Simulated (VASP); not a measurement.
The system is Hf3SnS4.

```xyz
8
Lattice="3.6619 -0.0247 0.0161 -1.8524 3.1422 0.0128 0.0791 0.1183 17.5923" Properties=species:S:1:pos:R:3 pbc="T T T"
Hf   -0.0378    0.1289    0.2504
Hf    1.5576    1.0837   10.9473
Hf    0.0427    2.1789    6.5239
Sn   -1.7994    3.1840    8.8411
S     1.7011    1.1964   16.2433
S     0.0462    2.2186    1.5253
S     0.2752    2.2893   12.3199
S     1.7413    1.3162    4.9630
```

The cell was built by a generator and needn't be a form met in nature.

| Property | Result |
| --- | --- |
| Program | VASP 6.6.1 |
| Task | relaxation of cell and atoms |
| Functional | PBE |
| Potentials or basis | VASP PAW PBE potentials, release 64 (Hf_pv, Sn_d, S) |
| Cutoff | 520 eV |
| k mesh | 7 × 7 × 2 |
| Occupations | gaussian, width 0.15 eV |
| Spin | no spin polarisation |

At the start: pressure 0.7 GPa; volume 25.20 Å³/atom.

Question: Where does the relaxation end?

Answer: Over 33 steps the energy falls by 178.7 meV/atom and the volume is 24.73 Å³/atom (-1.9 %); space group Cm (No. 8, to 0.05 Å).

Step by step:
```tsv
step	energy change (eV)	largest force (eV/Å)	pressure (GPa)	volume (Å³)
1	0.0000	2.9880	0.73	201.60
2	-0.8952	1.9057	-2.80	204.59
3	-0.9278	1.7123	-2.59	204.09
4	-1.1858	1.0109	2.62	193.35
5	-1.1945	1.0858	1.75	194.89
6	-1.3544	0.4558	0.02	197.75
7	-1.3580	0.5403	-0.24	198.29
8	-1.4009	0.3416	-0.19	197.87
9	-1.4035	0.2790	-0.15	197.74
10	-1.4153	0.1541	0.19	196.99
11	-1.4166	0.1388	0.26	196.72
12	-1.4166	0.1493	0.31	196.62
13	-1.4203	0.1294	-0.34	197.77
14	-1.4203	0.1134	-0.29	197.66
15	-1.4238	0.1001	-0.06	197.26
16	-1.4242	0.1010	-0.01	197.08
17	-1.4258	0.0468	0.17	196.92
18	-1.4264	0.0599	0.27	196.76
19	-1.4273	0.0499	0.05	197.24
20	-1.4275	0.0614	0.00	197.48
21	-1.4270	0.1088	-0.27	197.96
22	-1.4274	0.0669	-0.12	197.57
23	-1.4275	0.0654	-0.08	197.52
24	-1.4279	0.0593	-0.02	197.60
25	-1.4282	0.0913	-0.08	197.83
26	-1.4283	0.0784	-0.10	197.77
27	-1.4288	0.0738	0.05	197.59
28	-1.4289	0.0625	0.18	197.42
29	-1.4293	0.0507	0.21	197.57
30	-1.4293	0.0649	0.00	198.01
31	-1.4296	0.0446	0.04	197.83
32	-1.4295	0.0493	0.07	197.69
33	-1.4298	0.0263	0.05	197.85
```

Final structure:
```
Hf Sn S
1.0
     3.61424   -0.00121   -0.03386
    -1.80898    3.13003    0.03821
    -0.15622    0.11139   17.49509
Hf Sn S
3 1 4
Direct
  0.00105 0.03547 0.00673
  0.67487 0.34748 0.62226
  0.33310 0.69786 0.36823
  0.00541 0.02351 0.49521
  0.66281 0.37448 0.92336
  0.33692 0.69535 0.09017
  0.34607 0.67396 0.70072
  0.66154 0.37088 0.28982
```

Time and hardware: the PBE cell relaxation behind this (8 atoms in its input) needed 12 min on 4 MPI ranks of Intel Xeon Platinum 8488C (Sapphire Rapids). Launch command: `mpirun -np 4 vasp_std > vasp.out`. The host was shared, so the time is rough.

Refining the calculation:

The output of the VASP run above holds a warning:

```
You have a (more or less) 'small supercell' and for smaller cells
it is recommended to use the reciprocal-space projection scheme!
The real-space optimization is not efficient for small cells and it
is also less accurate ...
Therefore, set LREAL=.FALSE. in the INCAR file.
```

LREAL = Auto evaluates the projectors on a real-space grid. That approximation is meant to save time in large cells, and LREAL = .FALSE. avoids its error.

So the calculation was run again with this line in the INCAR, and nothing else changed:

```
LREAL = .FALSE.
```

The warning no longer appears.

|  | first run | second run |
| --- | --- | --- |
| relaxed volume per atom (Å³) | 24.73 | 24.75 |

Here the values hardly move, which could only be known by checking.

Both runs used VASP 6.6.1, the later one in a build with local bug fixes. The second took 29 min on one core of an Intel Xeon 6975P-C, on a shared host.
